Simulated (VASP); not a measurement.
# GaN: the band gap, functional by functional, part 3 of 3

Aim: the gap of GaN on one structure at many levels of theory. The starting structure is a measured crystal structure from the Crystallography Open Database. Cell and atoms stay as given. Meshes and data sets differ where the inputs say so.

VASP 6.6.1.

Results so far: LDA 1.913 eV; PBE 1.897 eV; r2SCAN 2.298 eV; LDA + spin-orbit coupling 1.910 eV; r2SCAN + spin-orbit coupling 2.295 eV; TB-mBJ + spin-orbit coupling 3.080 eV.

The database entry behind the starting cell has ideal inner coordinates that were not refined, so it need not match the best structure at ambient conditions.

### 9. Bands with HSE06

Level of this step: HSE06; plane waves and PAW (Ga_d, N) (VASP).

HSE06 mixes in a quarter of exact exchange at short range, at far higher cost; in semiconductors this cures much of the gap error, while metals seldom gain. This run uses a 5×5×3 mesh. Its starting orbitals come from a semilocal run on the same mesh, not shown.

Input file INCAR:

```
SYSTEM = GaN
PREC = Accurate
ENCUT = 460
EDIFF = 1E-06
NELM = 100
ISMEAR = 0
SIGMA = 0.03
LREAL = .FALSE.
ALGO = Normal
LHFCALC = .TRUE.
AEXX = 0.25
GGA = PE
HFSCREEN = 0.2
LASPH = .TRUE.
NBANDS = 24
PRECFOCK = Fast
LORBIT = 11
LWAVE = .FALSE.
LCHARG = .FALSE.
KPAR = 8
```

Input file POSCAR:

```
GaN
1.0
    3.1900000000      0.0000000000      0.0000000000
   -1.5950000000      2.7626210381      0.0000000000
    0.0000000000      0.0000000000      5.1890000000
Ga N
2 2
Direct
    0.3333333333      0.6666666667      0.5000000000
    0.6666666667      0.3333333333      0.0000000000
    0.3333333333      0.6666666667      0.8750000000
    0.6666666667      0.3333333333      0.3750000000
```

Input file KPOINTS:

```
Automatic mesh
0
Gamma
5 5 3
0 0 0
```

Input file KPOINTS_OPT:

```
Line mode
10
Line-mode
Reciprocal
  0.00000000   0.00000000   0.00000000 GAMMA
  0.50000000   0.00000000   0.00000000 M

  0.50000000   0.00000000   0.00000000 M
  0.33333333   0.33333333   0.00000000 K

  0.33333333   0.33333333   0.00000000 K
  0.00000000   0.00000000   0.00000000 GAMMA

  0.00000000   0.00000000   0.00000000 GAMMA
  0.00000000   0.00000000   0.50000000 A

  0.00000000   0.00000000   0.50000000 A
  0.50000000   0.00000000   0.50000000 L

  0.50000000   0.00000000   0.50000000 L
  0.33333333   0.33333333   0.50000000 H

  0.33333333   0.33333333   0.50000000 H
  0.00000000   0.00000000   0.50000000 A

  0.50000000   0.00000000   0.50000000 L
  0.50000000   0.00000000   0.00000000 M

  0.33333333   0.33333333   0.00000000 K
  0.33333333   0.33333333   0.50000000 H
```

The projector-augmented-wave data sets are Ga_d and N (PBE family, release 64).

Run with:

```bash
$ mpirun -np 8 vasp_std
```

Numbers of over 12 decimals in the logs are rounded to 6 here.

The log of the run:

```text
[banner, memory and clock lines left out]
running    8 mpi-ranks, on    1 nodes
[...]
[... a notice as in an earlier step ...]

 LDA part: xc-table for (Slater+PW92), standard interpolation
 found WAVECAR, reading the header
 POSCAR, INCAR and KPOINTS ok, starting setup
[...]
reading WAVECAR
 the WAVECAR file was read successfully
 initial charge from wavefunction
 entering main loop
       N       E                     dE             d eps       ncg     rms          rms(c)
DAV:   1    -0.296066686688E+02   -0.29607E+02   -0.23757E+00   664   0.364E+01    0.123E+00
DAV:   2    -0.295837533823E+02    0.22915E-01   -0.22989E-01   752   0.831E+00    0.807E-01
DAV:   3    -0.295718329502E+02    0.11920E-01   -0.39899E-02   744   0.310E+00    0.482E-01
DAV:   4    -0.295712950821E+02    0.53787E-03   -0.71626E-03   824   0.103E+00    0.264E-01
[...]
DAV:   9    -0.295707435802E+02    0.50774E-05   -0.32059E-06   552   0.176E-02    0.137E-02
[...]
1 F= -.29570741E+02 E0= -.29570741E+02  d E =-.782183E-25
 Start KPOINTS_OPT (optional k-point list driver)
k-point batch [1-10\90]
       N       E                     dE             ncg
DAV:   1     0.841446838448E+03   -0.60539E+04      520
DAV:   2    -0.202926927158E+04   -0.28707E+04      488
DAV:   3    -0.240877104149E+04   -0.37950E+03      544
DAV:   4    -0.242823639589E+04   -0.19465E+02      672
DAV:   5    -0.242860889314E+04   -0.37250E+00      632
DAV:   6    -0.242862000932E+04   -0.11116E-01      760
DAV:   7    -0.242862027385E+04   -0.26453E-03      592
DAV:   8    -0.242862027976E+04   -0.59059E-05      544
DAV:   9    -0.242862027998E+04   -0.21725E-06      408
[...]
k-point batch [81-90\90]
       N       E                     dE             ncg
DAV:   1     0.633437239028E+03   -0.14051E+05      520
DAV:   2    -0.220855672501E+04   -0.28420E+04      520
DAV:   3    -0.254068615912E+04   -0.33213E+03      584
DAV:   4    -0.255425132851E+04   -0.13565E+02      608
DAV:   5    -0.255453498620E+04   -0.28366E+00      576
DAV:   6    -0.255454473196E+04   -0.97458E-02      704
DAV:   7    -0.255454485994E+04   -0.12798E-03      568
DAV:   8    -0.255454486157E+04   -0.16260E-05      424
DAV:   9    -0.255454486173E+04   -0.16023E-06      408
```

The job ended after 23 min (8 MPI ranks of Intel Xeon Platinum 8375C at 2.90GHz (Ice Lake), shared host; peak memory 2.3 GiB).

OUTCAR, selected parts (step 9):

```text
 POSITION                                       TOTAL-FORCE (eV/Angst)
 -----------------------------------------------------------------------------------
     -0.00000      1.84175      2.59450        -0.000000      0.000000     -0.136370
      1.59500      0.92087      0.00000         0.000000     -0.000000     -0.136370
     -0.00000      1.84175      4.54038         0.000000      0.000000      0.136370
      1.59500      0.92087      1.94588        -0.000000     -0.000000      0.136370
 -----------------------------------------------------------------------------------
    total drift:                               -0.000001     -0.000002     -0.000236

  FREE ENERGIE OF THE ION-ELECTRON SYSTEM (eV)
  ---------------------------------------------------
  free  energy   TOTEN  =       -29.5707413627 eV

  energy  without entropy=      -29.5707413627  energy(sigma->0) =      -29.57074136

[... 1 part as in an earlier step ...]

[... 2 further parts left out ...]
[key lines of the parts left out:]
E-fermi :   4.6979
```

HSE06 gives a direct gap of 3.192 eV. The least gap is +1.278 eV from that of LDA, on another mesh, which alone can move a gap by some hundredths of an eV.

### 10. Bands with PBE0

PBE0 keeps a quarter of exact exchange at all ranges; it tends to overshoot small gaps. This run uses a 5×5×3 mesh. It starts from the orbitals of an earlier run, not shown.

Edit INCAR of step 9 so:

```diff
@@ -12,3 +12,2 @@
 GGA = PE
-HFSCREEN = 0.2
 LASPH = .TRUE.
@@ -16,2 +15,3 @@
 PRECFOCK = Fast
+HFRCUT = -1
 LORBIT = 11
```

POSCAR is that of step 9.

KPOINTS is that of step 9.

KPOINTS_OPT is that of step 9.

Run with:

```bash
$ mpirun -np 8 vasp_std
```

The log of the run:

```text
[banner, memory and clock lines left out]
running    8 mpi-ranks, on    1 nodes
[...]
[... a notice as in an earlier step ...]

 LDA part: xc-table for (Slater+PW92), standard interpolation
 found WAVECAR, reading the header
 POSCAR, INCAR and KPOINTS ok, starting setup
[...]
HFRCUT set to (new)   9.355265
 reading WAVECAR
 the WAVECAR file was read successfully
 initial charge from wavefunction
 entering main loop
       N       E                     dE             d eps       ncg     rms          rms(c)
DAV:   1    -0.313572983675E+02   -0.31357E+02   -0.22276E+00   664   0.353E+01    0.119E+00
DAV:   2    -0.313459095804E+02    0.11389E-01   -0.21661E-01   792   0.775E+00    0.832E-01
DAV:   3    -0.313327295730E+02    0.13180E-01   -0.37192E-02   712   0.301E+00    0.480E-01
DAV:   4    -0.313322330124E+02    0.49656E-03   -0.79379E-03   832   0.104E+00    0.270E-01
[...]
DAV:   9    -0.313317287297E+02    0.55893E-05   -0.32972E-06   512   0.191E-02    0.137E-02
[...]
1 F= -.31331726E+02 E0= -.31331726E+02  d E =-.295307E-20
 Start KPOINTS_OPT (optional k-point list driver)
k-point batch [1-10\90]
       N       E                     dE             ncg
DAV:   1     0.775817664842E+03   -0.61195E+04      520
DAV:   2    -0.217241361148E+04   -0.29482E+04      504
DAV:   3    -0.255011126768E+04   -0.37770E+03      520
DAV:   4    -0.256912503806E+04   -0.19014E+02      696
DAV:   5    -0.256951873490E+04   -0.39370E+00      624
DAV:   6    -0.256952852949E+04   -0.97946E-02      760
DAV:   7    -0.256952872817E+04   -0.19869E-03      600
DAV:   8    -0.256952873315E+04   -0.49742E-05      512
DAV:   9    -0.256952873336E+04   -0.21134E-06      416
[...]
k-point batch [81-90\90]
       N       E                     dE             ncg
DAV:   1     0.551116950735E+03   -0.14133E+05      520
DAV:   2    -0.234706287495E+04   -0.28982E+04      520
DAV:   3    -0.268314337412E+04   -0.33608E+03      568
DAV:   4    -0.269680617769E+04   -0.13663E+02      616
DAV:   5    -0.269711477393E+04   -0.30860E+00      560
DAV:   6    -0.269712554471E+04   -0.10771E-01      712
DAV:   7    -0.269712567957E+04   -0.13487E-03      576
DAV:   8    -0.269712568094E+04   -0.13688E-05      416
DAV:   9    -0.269712568112E+04   -0.17781E-06      392
```

Run time: 22 min. Hardware: 8 MPI ranks; peak memory 1.6 GiB; 2.9 h of CPU time.

OUTCAR, selected parts (step 10):

```text
 POSITION                                       TOTAL-FORCE (eV/Angst)
 -----------------------------------------------------------------------------------
     -0.00000      1.84175      2.59450         0.000000      0.000000     -0.136047
      1.59500      0.92087      0.00000        -0.000000      0.000000     -0.136047
     -0.00000      1.84175      4.54038         0.000000     -0.000000      0.136047
      1.59500      0.92087      1.94588        -0.000000      0.000000      0.136047
 -----------------------------------------------------------------------------------
    total drift:                               -0.000000     -0.000002      0.001307

  FREE ENERGIE OF THE ION-ELECTRON SYSTEM (eV)
  ---------------------------------------------------
  free  energy   TOTEN  =       -31.3317263429 eV

  energy  without entropy=      -31.3317263429  energy(sigma->0) =      -31.33172634

[... 2 parts as in an earlier step ...]

[... 1 further part left out ...]
[key lines of the parts left out:]
E-fermi :   4.3046
```

PBE0 gives a direct gap of 3.888 eV. The least gap is +1.975 eV from that of LDA, on another mesh, which alone can move a gap by some hundredths of an eV.

### 11. Comparison

| level | ended | gap (eV) | least direct gap (eV) | mesh | core minutes |
| --- | --- | --- | --- | --- | --- |
| LDA | converged | 1.913 | 1.913 | 8×8×4 | 2.93 |
| PBE | converged | 1.897 | 1.897 | 8×8×4 | 2.32 |
| r2SCAN | converged | 2.298 | 2.298 | 8×8×4 | 6.4 |
| TB-mBJ | not converged | - | - | 8×8×4 | 17.7 |
| LDA + spin-orbit coupling | converged | 1.91 | 1.91 | 8×8×4 | 7.6 |
| r2SCAN + spin-orbit coupling | converged | 2.295 | 2.295 | 8×8×4 | 25.2 |
| TB-mBJ + spin-orbit coupling | converged | 3.08 | 3.08 | 8×8×4 | 25.9 |
| HSE06 | converged | 3.192 | 3.192 | 5×5×3 | 183.0 |
| PBE0 | converged | 3.888 | 3.888 | 5×5×3 | 175.0 |

Core minutes are wall time times ranks of the run shown, on a shared host.

### 12. What came out

```json
{
  "gap, LDA": "1.913 eV",
  "gap, PBE": "1.897 eV",
  "gap, r2SCAN": "2.298 eV",
  "gap, LDA + spin-orbit coupling": "1.910 eV",
  "gap, r2SCAN + spin-orbit coupling": "2.295 eV",
  "gap, TB-mBJ + spin-orbit coupling": "3.080 eV",
  "gap, HSE06": "3.192 eV",
  "gap, PBE0": "3.888 eV"
}
```

What this shows: Without spin-orbit coupling the gap of GaN runs from 1.897 eV (PBE) to 3.888 eV (PBE0). HSE06 gives +1.29 eV from PBE, on another mesh, which alone can move a gap by some hundredths of an eV. Spin-orbit coupling changes the LDA gap by -0.003 eV. Spin-orbit coupling changes the r2SCAN gap by -0.002 eV. These are gaps between Kohn-Sham or generalised Kohn-Sham levels of a static lattice, without excitons or temperature. No result to use came from TB-mBJ. Further runs on this material are not shown.

### Rerun on a finer frequency grid

This part doesn't show the input or log of the run discussed here.

VASP gave no warning about it, but the frequency grid of the run of G0W0 on LDA for GaN with 104 bands and a gap of 3.082 eV is coarse. With NOMEGA = 40 and the range left to VASP, the grid reaches 218 eV, and near 10 eV its points lie 0.70 eV apart. Unless CSHIFT is set, fewer frequencies also mean a wider broadening of the response, and a wide broadening shifts the quasiparticle levels.

The rerun takes more frequencies, sets the end of the grid's dense part (OMEGAMAX), and fixes CSHIFT so that grid and broadening can be tested one at a time. After a fresh ground state and empty bands, the GW step runs with these changes:

```diff
-NOMEGA = 40
+NOMEGA = 384
+MAXMEM = 1400
+OMEGAMAX = 30
+CSHIFT = 0.2
```

MAXMEM only caps each rank's memory. Started by `mpirun -np 8 vasp_std`, it gives these band edges in OUTCAR:

```text
 k-point   1 :       0.0000    0.0000    0.0000
  band No.  KS-energies  QP-energies   sigma(KS)   V_xc(KS)     V^pw_x(r,r')   Z            occupation Imag(sigma)
    ...
     18       4.8744       4.7051     -18.0973     -17.8758     -21.3332       0.7645       2.0000       0.0363
     19       6.7828       7.7481     -12.5085     -13.7224      -9.1013       0.7952       0.0000      -0.0335
```

The series that tests it:

| run | NOMEGA | OMEGAMAX (eV) | CSHIFT (eV) | spacing near 10 eV (eV) | gap (eV) | wall time |
| --- | --- | --- | --- | --- | --- | --- |
| first run | 40 | default | default | 0.70 | 3.082 | 78 s |
| the same again | 40 | default | default | 0.70 | 3.082 | 64 s |
| test | 192 | 30 | 0.4 | 0.30 | 3.059 | 74 s |
| test | 192 | 30 | 0.2 | 0.30 | 3.041 | 72 s |
| rerun | 384 | 30 | 0.2 | 0.15 | 3.043 | 87 s |

Doubling the grid from 192 to 384 points moves the gap by 2 meV. Halving the broadening from 0.4 to 0.2 eV moves it by 18 meV. So the frequency integration is now good to about 0.02 eV. The first run was on 8 MPI ranks of Intel Xeon Platinum 8375C at 2.90GHz (Ice Lake), shared host. The new runs used another build of VASP 6.6.1, on 8 MPI ranks of AMD EPYC (Zen 3) in a virtual machine, shared host.

The quasiparticle gap on this mesh is 3.04 eV, not 3.08 eV: the first grid put it 0.04 eV (1 %) too high. The GW correction to the starting gap is +1.13 eV in place of +1.17 eV. Anything else that rests on VASP's first quasiparticle levels still carries the first grid's error. Convergence in the bands, the response cutoff and the k mesh is a separate matter, which this test doesn't settle.

[Lines on the potential files, build, host, timing and source positions are cut from VASP's logs without a mark.]

[Logs are printed without paths, hosts, clocks, repeated set-up lines and the standing remarks that a program may print on its own settings, such as how far it seeks lower states.]

[Hosts, paths, dates, database ids (printed as entryN), source tags and the programs' standing remarks are cut or masked in the printed files.]
